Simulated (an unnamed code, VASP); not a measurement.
# Mo (111) in two plane-wave programs, part 2 of 2

Aim: how closely do two programs agree when they are given the same cell, functional and k mesh? Of the first pair: The structure shown is the start of the unnamed-code relaxation below; VASP solves that cell, so the two are compared at the walk's first step.

VASP 6.6.1 and the unnamed code.

So far: The starting structure; the unnamed code: relaxation, r2SCAN.

**3. VASP: single point, r2SCAN, start cell, pair 1**

Level of this step: r2SCAN; plane waves and PAW (Mo_sv) (VASP).

The same cell, functional, mesh and smearing now go to VASP, with its own data sets.

Lines of VASP's logs that name or quote its potential files are left out.

INCAR

```
SYSTEM = Mo
PREC = Accurate
ENCUT = 440
EDIFF = 1E-06
NELM = 300
ISMEAR = -1
SIGMA = 0.1
LREAL = .FALSE.
ALGO = Normal
METAGGA = R2SCAN
LASPH = .TRUE.
NBANDS = 86
LORBIT = 11
LWAVE = .FALSE.
LCHARG = .FALSE.
ISIF = 2
LDIPOL = .TRUE.
IDIPOL = 3
DIPOL = 0.5 0.5 0.5
LVHAR = .TRUE.
GGA_COMPAT = .FALSE.
NELMDL = -8
LMIXTAU = .TRUE.
KPAR = 2
AMIX = 0.1
BMIX = 1E-04
```

POSCAR

```
Mo
1.0
    4.4547727200      0.0000000000      0.0000000000
   -2.2273863600      3.8579463400      0.0000000000
    0.0000000000      0.0000000000     25.1839400658
Mo
10
Direct
    0.0000000000      0.0000000000      0.3375166876
    0.6666666667      0.3333333333      0.3736241036
    0.3333333333      0.6666666667      0.4097314799
    0.0000000000      0.0000000000      0.4458388959
    0.6666666667      0.3333333333      0.4819463119
    0.3333333333      0.6666666667      0.5180536881
    0.0000000000      0.0000000000      0.5541611041
    0.6666666667      0.3333333333      0.5902685201
    0.3333333333      0.6666666667      0.6263758964
    0.0000000000      0.0000000000      0.6624833124
```

KPOINTS

```
Automatic mesh
0
Gamma
7 7 1
0 0 0
```

Potentials, in the order of the species: Mo_sv (PBE family, release 64).

Started as:

```
> mpirun -np 2 vasp_std
```

Numbers of over 12 decimals in the logs are rounded to 6 here.

Log:

```text
[banner, memory and clock lines left out]
running    2 mpi-ranks, on    1 nodes
 distrk:  each k-point on    1 cores,    2 groups
 distr:  one band on    1 cores,    1 groups

 POSCAR found type information on POSCAR Mo
 POSCAR found :  1 types and      10 ions
|                                                                             |
|               ----> ADVICE to this user running VASP <----                  |
|                                                                             |
|     You enforced a specific xc type in the INCAR file but a different       |
|     [... a line on the potential file left out ...]
|     I HOPE YOU KNOW WHAT YOU ARE DOING!                                     |
|                                                                             |

 LDA part: xc-table for (None), standard interpolation
 POSCAR, INCAR and KPOINTS ok, starting setup
 FFT: planning ... GRIDC
 FFT: planning ... GRID_SOFT
 FFT: planning ... GRID
 WAVECAR not read
 entering main loop
       N       E                     dE             d eps       ncg     rms          rms(c)
DAV:   1     0.119663765043E+04    0.11966E+04   -0.85458E+04  1800   0.133E+03
DAV:   2    -0.268134669024E+03   -0.14648E+04   -0.14261E+04  1596   0.437E+02
DAV:   3    -0.317778444552E+03   -0.49644E+02   -0.47726E+02  1810   0.699E+01
DAV:   4    -0.319663569133E+03   -0.18851E+01   -0.18487E+01  1816   0.102E+01
DAV:   5    -0.319724009836E+03   -0.60441E-01   -0.59833E-01  1858   0.154E+00
DAV:   6    -0.319725794447E+03   -0.17846E-02   -0.17768E-02  1808   0.256E-01
DAV:   7    -0.319725875722E+03   -0.81275E-04   -0.81099E-04  1674   0.472E-02
DAV:   8    -0.319725879217E+03   -0.34949E-05   -0.34898E-05  1584   0.961E-03    0.498E+01
DAV:   9    -0.281129356779E+03    0.38597E+02   -0.52144E+01  1808   0.260E+01    0.370E+01
DAV:  10    -0.271541446334E+03    0.95879E+01   -0.10110E+02  1918   0.362E+01    0.344E+01
DAV:  11    -0.253512189741E+03    0.18029E+02   -0.10093E+02  1830   0.280E+01    0.115E+01
DAV:  12    -0.251739406865E+03    0.17728E+01   -0.73340E+00  1816   0.833E+00    0.766E+00
DAV:  13    -0.251882357154E+03   -0.14295E+00   -0.36503E-01  1836   0.174E+00    0.690E+00
DAV:  14    -0.252453027479E+03   -0.57067E+00   -0.18215E-01  1816   0.165E+00    0.616E+00
[...]
DAV:  23    -0.253200799171E+03    0.10211E-02   -0.15555E-03  1880   0.206E-01    0.427E-02
DAV:  24    -0.253201193353E+03   -0.39418E-03   -0.17199E-04  1786   0.547E-02    0.465E-02
DAV:  25    -0.253201693146E+03   -0.49979E-03   -0.17965E-04  1496   0.643E-02    0.366E-02
DAV:  26    -0.253201804503E+03   -0.11136E-03   -0.16537E-04  1664   0.542E-02    0.139E-02
DAV:  27    -0.253201815072E+03   -0.10569E-04   -0.16666E-05  1560   0.173E-02    0.958E-03
DAV:  28    -0.253201814359E+03    0.71370E-06   -0.11773E-05  1568   0.154E-02    0.323E-03
DAV:  29    -0.253201818611E+03   -0.42524E-05   -0.31747E-06  1152   0.791E-03    0.229E-03
DAV:  30    -0.253201819196E+03   -0.58479E-06   -0.15408E-06  1048   0.563E-03
   1 F= -.25320182E+03 E0= -.25304247E+03  d E =-.318699E+00
```

Hardware: 2 MPI ranks of Intel Xeon Platinum 8488C (Sapphire Rapids), shared host.

Parts of OUTCAR (step 3):

```text
ion  position               nearest neighbor table
   1  0.000  0.000  0.338-   4 2.73   2 2.73   2 2.73   2 2.73   3 3.15   3 3.15   3 3.15
   2  0.667  0.333  0.374-   3 2.73   3 2.73   3 2.73   5 2.73   1 2.73   1 2.73   1 2.73   4 3.15
                             4 3.15   4 3.15
   3  0.333  0.667  0.410-   2 2.73   2 2.73   2 2.73   6 2.73   4 2.73   4 2.73   4 2.73   1 3.15
                             1 3.15   1 3.15   5 3.15   5 3.15   5 3.15
   4  0.000  0.000  0.446-   7 2.73   1 2.73   3 2.73   5 2.73   3 2.73   5 2.73   5 2.73   3 2.73
                             6 3.15   6 3.15   2 3.15   6 3.15   2 3.15   2 3.15
   5  0.667  0.333  0.482-   6 2.73   6 2.73   6 2.73   8 2.73   2 2.73   4 2.73   4 2.73   4 2.73
                             7 3.15   7 3.15   7 3.15   3 3.15   3 3.15   3 3.15
   6  0.333  0.667  0.518-   5 2.73   5 2.73   5 2.73   3 2.73   9 2.73   7 2.73   7 2.73   7 2.73
                             4 3.15   4 3.15   4 3.15   8 3.15   8 3.15   8 3.15
   7  0.000  0.000  0.554-   4 2.73  10 2.73   6 2.73   8 2.73   6 2.73   8 2.73   8 2.73   6 2.73
                             5 3.15   5 3.15   9 3.15   5 3.15   9 3.15   9 3.15
   8  0.667  0.333  0.590-   9 2.73   9 2.73   9 2.73   5 2.73   7 2.73   7 2.73   7 2.73  10 3.15
                            10 3.15  10 3.15   6 3.15   6 3.15   6 3.15
   9  0.333  0.667  0.626-   8 2.73   8 2.73   8 2.73   6 2.73  10 2.73  10 2.73  10 2.73   7 3.15
                             7 3.15   7 3.15
  10  0.000  0.000  0.662-   7 2.73   9 2.73   9 2.73   9 2.73   8 3.15   8 3.15   8 3.15

  LATTYP: Found a hexagonal cell.
 ALAT       =     4.4547727200
 C/A-ratio  =     5.6532491439

 Subroutine GETGRP returns: Found 12 space group operations
 (whereof 12 operations were pure point group operations)

The static configuration has the point symmetry D_3d.

 Found      8 irreducible k-points:

   k-points           NKPTS =      8   k-points in BZ     NKDIM =      8   number of bands    NBANDS=     86

   dimension x,y,z NGX =    30 NGY =   30 NGZ =  180
   dimension x,y,z NGXF=    60 NGYF=   60 NGZF=  360

   ENCUT  =  440.0 eV  32.34 Ry    5.69 a.u.   7.62  7.62 43.07*2*pi/ulx,y,z

   NELECT =     140.0000    total number of electrons

 k-points in reciprocal lattice and weights: Automatic mesh
   0.00000000  0.00000000  0.00000000       0.020
   0.14285714 -0.00000000  0.00000000       0.122
   0.28571429 -0.00000000  0.00000000       0.122
   0.42857143 -0.00000000  0.00000000       0.122
   0.14285714  0.14285714  0.00000000       0.122
   0.28571429  0.14285714  0.00000000       0.245
   0.42857143  0.14285714  0.00000000       0.122
   0.28571429  0.28571429  0.00000000       0.122

 dipolmoment           0.000000      0.000000     -0.000000 electrons x Angstroem

 average (electrostatic) potential at core
       1 -84.5422       2 -84.6148       3 -84.7455       4 -84.7712       5 -84.7626
       6 -84.7626       7 -84.7712       8 -84.7455       9 -84.6148      10 -84.5422

 E-fermi :   2.1464

 k-point     1 :       0.0000    0.0000    0.0000
  band No.  band energies     occupation
    ...
     67       0.8625      1.99999
     68       0.8625      1.99999
     69       1.1234      1.99993
     70       1.8372      1.91316
     71       1.9383      1.77805
     72       2.7798      0.00354
     73       3.5062      0.00000
     74       3.5062      0.00000
     75       3.5761      0.00000
     76       3.5761      0.00000
    ...

 k-point     2 :       0.1429   -0.0000    0.0000
  band No.  band energies     occupation
    ...
     67       1.0704      1.99996
     68       1.1380      1.99992
     69       1.3312      1.99942
     70       1.9234      1.80581
     71       1.9804      1.68067
     72       2.8525      0.00171
     73       3.2433      0.00003
     74       3.4096      0.00001
     75       3.4179      0.00001
     76       3.4576      0.00000
    ...

 k-point     3 :       0.2857   -0.0000    0.0000
  band No.  band energies     occupation
    ...
     66       1.1474      1.99991
     67       1.5995      1.99161
     68       1.6628      1.98426
     69       1.9037      1.83771
     70       2.0495      1.44973
     71       2.2673      0.45985
     72       2.4525      0.08948
     73       2.7351      0.00553
     74       3.1118      0.00013
     75       3.1833      0.00006
    ...

  Total      -12.4486503    -12.4486503     -9.9842291      0.0000000      0.0000000     -0.0000000
  in kB      -46.0815881    -46.0815880    -36.9589572      0.0000000      0.0000000     -0.0000000
  external PRESSURE =     -43.0407111 kB  Pullay stress =       0.0000000 kB

  energy-cutoff  :      440.00
  volume of cell :      432.82
      direct lattice vectors                 reciprocal lattice vectors
     4.454772720  0.000000000  0.000000000     0.224478343  0.129602632  0.000000000
    -2.227386360  3.857946340  0.000000000     0.000000000  0.259205264  0.000000000
     0.000000000  0.000000000 25.183940066     0.000000000  0.000000000  0.039707845

 POSITION                                       TOTAL-FORCE (eV/Angst)
 -----------------------------------------------------------------------------------
      0.00000      0.00000      8.50000        -0.000000     -0.000000      2.159971
      2.22739      1.28598      9.40933        -0.000000      0.000000     -0.135602
     -0.00000      2.57196     10.31865         0.000000      0.000000     -0.796500
      0.00000      0.00000     11.22798        -0.000000      0.000000     -1.237869
      2.22739      1.28598     12.13731        -0.000000      0.000000     -0.128507
     -0.00000      2.57196     13.04663         0.000000      0.000000      0.128507
      0.00000      0.00000     13.95596        -0.000000     -0.000000      1.237869
      2.22739      1.28598     14.86529        -0.000000     -0.000000      0.796500
     -0.00000      2.57196     15.77461         0.000000     -0.000000      0.135602
      0.00000      0.00000     16.68394         0.000000      0.000000     -2.159971
 -----------------------------------------------------------------------------------
    total drift:                                0.000000      0.000000      0.000000

  FREE ENERGIE OF THE ION-ELECTRON SYSTEM (eV)
  ---------------------------------------------------
  free  energy   TOTEN  =      -253.2018191960 eV

  energy  without entropy=     -252.8831204172  energy(sigma->0) =     -253.04246981

 vacuum level on the upper side and lower side of the slab         5.922         5.922

 total charge
# of ion       s       p       d       tot
------------------------------------------
    1        2.330   6.051   3.916  12.297
    2        2.383   6.163   3.854  12.401
    3        2.362   6.179   3.850  12.391
    4        2.372   6.208   3.874  12.455
    5        2.375   6.216   3.870  12.461
    6        2.375   6.216   3.870  12.461
    7        2.372   6.208   3.874  12.455
    8        2.362   6.179   3.850  12.391
    9        2.383   6.163   3.854  12.401
   10        2.330   6.051   3.916  12.297
--------------------------------------------------
tot         23.646  61.636  38.727 124.009

[... 3 further parts left out ...]
```

**4. Side by side**

Known differences besides the potentials themselves: VASP keeps PBE cores, the unnamed code makes them for the functional; the cutoff is 500 eV in the unnamed code and 440 eV in VASP. Total energies have different zeros and are not compared.

Forces (eV/Å; atoms numbered as in POSCAR):

```
atom       unnamed x, y, z          VASP x, y, z
 Mo1   0.000, 0.000, 2.203   0.000, 0.000, 2.160
 Mo2  0.000, 0.000, -0.097  0.000, 0.000, -0.136
 Mo3  0.000, 0.000, -0.766  0.000, 0.000, -0.796
 Mo4  0.000, 0.000, -1.229  0.000, 0.000, -1.238
 Mo5  0.000, 0.000, -0.124  0.000, 0.000, -0.129
 Mo6   0.000, 0.000, 0.124   0.000, 0.000, 0.129
 Mo7   0.000, 0.000, 1.229   0.000, 0.000, 1.238
 Mo8   0.000, 0.000, 0.766   0.000, 0.000, 0.796
 Mo9   0.000, 0.000, 0.097   0.000, 0.000, 0.136
Mo10  0.000, 0.000, -2.203  0.000, 0.000, -2.160
```

The forces differ by 17 meV/Å r.m.s., which is 2.5 % of the r.m.s. force of 0.677 eV/Å (both taken over all components). Where the cell holds vacuum, a pressure given here is an average over it and none of the material.

**5. The unnamed code: relaxation, r2SCAN**

This run makes the geometry at which the two programs are then compared.

The structure compared here is the end of the unnamed-code relaxation.

This is the run of step 2 again, met here at its other cell.

**6. VASP: single point, r2SCAN, relaxed atoms in a fixed cell, pair 2**

The same cell, functional, mesh and smearing now go to VASP, with its own data sets.

INCAR, as its differences from that of step 3:

```diff
@@ -18,3 +18,3 @@
 IDIPOL = 3
-DIPOL = 0.5 0.5 0.5
+DIPOL = 0.5 0.5 0.497
 LVHAR = .TRUE.
```

POSCAR

```
Mo
1.0
    4.4547727179      0.0000000000      0.0000000000
   -2.2273863590      3.8579463418      0.0000000000
    0.0000000000      0.0000000000     25.1839400658
Mo
10
Direct
    0.0000000000      0.0000000000      0.3375166863
    0.6666666667      0.3333333333      0.3736240894
    0.3333333333      0.6666666667      0.4097314924
    0.0000000000      0.0000000000      0.4403733971
    0.6666666667      0.3333333333      0.4782040552
    0.3333333333      0.6666666667      0.5171798041
    0.0000000000      0.0000000000      0.5517342361
    0.6666666667      0.3333333333      0.5923590473
    0.3333333333      0.6666666667      0.6209926210
    0.0000000000      0.0000000000      0.6492167396
```

KPOINTS is that of step 3.

Started as:

```
> mpirun -np 2 vasp_std
```

Log:

```text
[banner, memory and clock lines left out]
running    2 mpi-ranks, on    1 nodes
[...]
[... a notice as in an earlier step ...]

 LDA part: xc-table for (None), standard interpolation
 POSCAR, INCAR and KPOINTS ok, starting setup
[...]
entering main loop
       N       E                     dE             d eps       ncg     rms          rms(c)
DAV:   1     0.120799368860E+04    0.12080E+04   -0.85644E+04  1808   0.133E+03
DAV:   2    -0.266183711994E+03   -0.14742E+04   -0.14313E+04  1552   0.439E+02
DAV:   3    -0.317768097812E+03   -0.51584E+02   -0.49471E+02  1790   0.707E+01
DAV:   4    -0.319635386202E+03   -0.18673E+01   -0.18314E+01  1784   0.103E+01
[...]
DAV:  31    -0.253647983445E+03   -0.11022E-04   -0.56995E-05  1664   0.318E-02    0.130E-02
DAV:  32    -0.253647981918E+03    0.15277E-05   -0.15789E-05  1528   0.207E-02    0.674E-03
DAV:  33    -0.253647982903E+03   -0.98562E-06   -0.34235E-06  1258   0.673E-03
   1 F= -.25364798E+03 E0= -.25350479E+03  d E =-.286392E+00
```

Parts of OUTCAR (step 6):

```text
  Total       -6.0468733     -6.0468733     -2.6137198      0.0000000      0.0000000     -0.0000000
  in kB      -22.3839146    -22.3839146     -9.6752947      0.0000000      0.0000000     -0.0000000
  external PRESSURE =     -18.1477080 kB  Pullay stress =       0.0000000 kB

 POSITION                                       TOTAL-FORCE (eV/Angst)
 -----------------------------------------------------------------------------------
      0.00000      0.00000      8.50000        -0.000000      0.000000      1.986274
      2.22739      1.28598      9.40933        -0.000000     -0.000000     -0.557518
     -0.00000      2.57196     10.31865         0.000000     -0.000000     -1.571718
      0.00000      0.00000     11.09034        -0.000000     -0.000000      0.020232
      2.22739      1.28598     12.04306         0.000000      0.000000      0.014789
     -0.00000      2.57196     13.02463         0.000000      0.000000     -0.004712
      0.00000      0.00000     13.89484        -0.000000     -0.000000     -0.052513
      2.22739      1.28598     14.91793        -0.000000     -0.000000      0.013755
     -0.00000      2.57196     15.63904        -0.000000     -0.000000      0.054106
      0.00000      0.00000     16.34984        -0.000000     -0.000000      0.097304
 -----------------------------------------------------------------------------------
    total drift:                               -0.000000      0.000000      0.000346

  FREE ENERGIE OF THE ION-ELECTRON SYSTEM (eV)
  ---------------------------------------------------
  free  energy   TOTEN  =      -253.6479829033 eV

  energy  without entropy=     -253.3615906628  energy(sigma->0) =     -253.50478678

[... 1 part as in an earlier step ...]

[... 2 further parts left out ...]
[key lines of the parts left out:]
E-fermi :   2.0981
```

**7. Differences**

Both answers:

| quantity | unnamed code | VASP | difference |
| --- | --- | --- | --- |
| work function, lower of the two faces (eV) | 3.70 | 3.70 | 0.00 |
| work function, higher of the two faces (eV) | 4.04 | 4.04 | 0.00 |

Forces (eV/Å; atoms numbered as in POSCAR):

```csv
atom,"unnamed code x, y, z","VASP x, y, z"
Mo1,"0.000, 0.000, 2.047","0.000, 0.000, 1.986"
Mo2,"0.000, 0.000, -0.506","0.000, 0.000, -0.558"
Mo3,"0.000, 0.000, -1.541","0.000, 0.000, -1.572"
Mo4,"0.000, 0.000, 0.004","0.000, 0.000, 0.020"
Mo5,"0.000, 0.000, -0.003","0.000, 0.000, 0.015"
Mo6,"0.000, 0.000, 0.003","0.000, 0.000, -0.005"
Mo7,"0.000, 0.000, -0.004","0.000, 0.000, -0.053"
Mo8,"0.000, 0.000, 0.001","0.000, 0.000, 0.014"
Mo9,"0.000, 0.000, 0.002","0.000, 0.000, 0.054"
Mo10,"0.000, 0.000, -0.003","0.000, 0.000, 0.097"
```

The forces differ by 28 meV/Å r.m.s., which is 5.9 % of the r.m.s. force of 0.474 eV/Å (both taken over all components). Where the cell holds vacuum, a pressure given here is an average over it and none of the material.

**8. What came out**

| Quantity | Value |
| --- | --- |
| r.m.s. force difference (single point, r2SCAN, start cell, pair 1) | 2.5 % of the r.m.s. force |
| r.m.s. force difference (single point, r2SCAN, relaxed atoms in a fixed cell, pair 2) | 5.9 % of the r.m.s. force |

**Reading.** The r.m.s. force difference is 5.9 % of the r.m.s. force (single point, r2SCAN, relaxed atoms in a fixed cell, pair 2), beyond the 3 % picked in this series as the mark of a large difference. What causes the difference of the single point, r2SCAN, relaxed atoms in a fixed cell, pair 2 pair stays open here. VASP runs on this material, other cells and data sets included, that failed, at least at their first try: single point, r2SCAN (not converged). How closely two codes agree says nothing of how well the functional describes the real material.

[Lines on the potential files, build, host, timing and source positions are cut from VASP's logs without a mark.]

[Logs are printed without paths, hosts, clocks, repeated set-up lines and the standing remarks that a program may print on its own settings, such as how far it seeks lower states.]

[Hosts, paths, dates, database ids (printed as entryN), source tags and the programs' standing remarks are cut or masked in the printed files.]

[VASP runs that did not converge can be left out without a line of their own.]
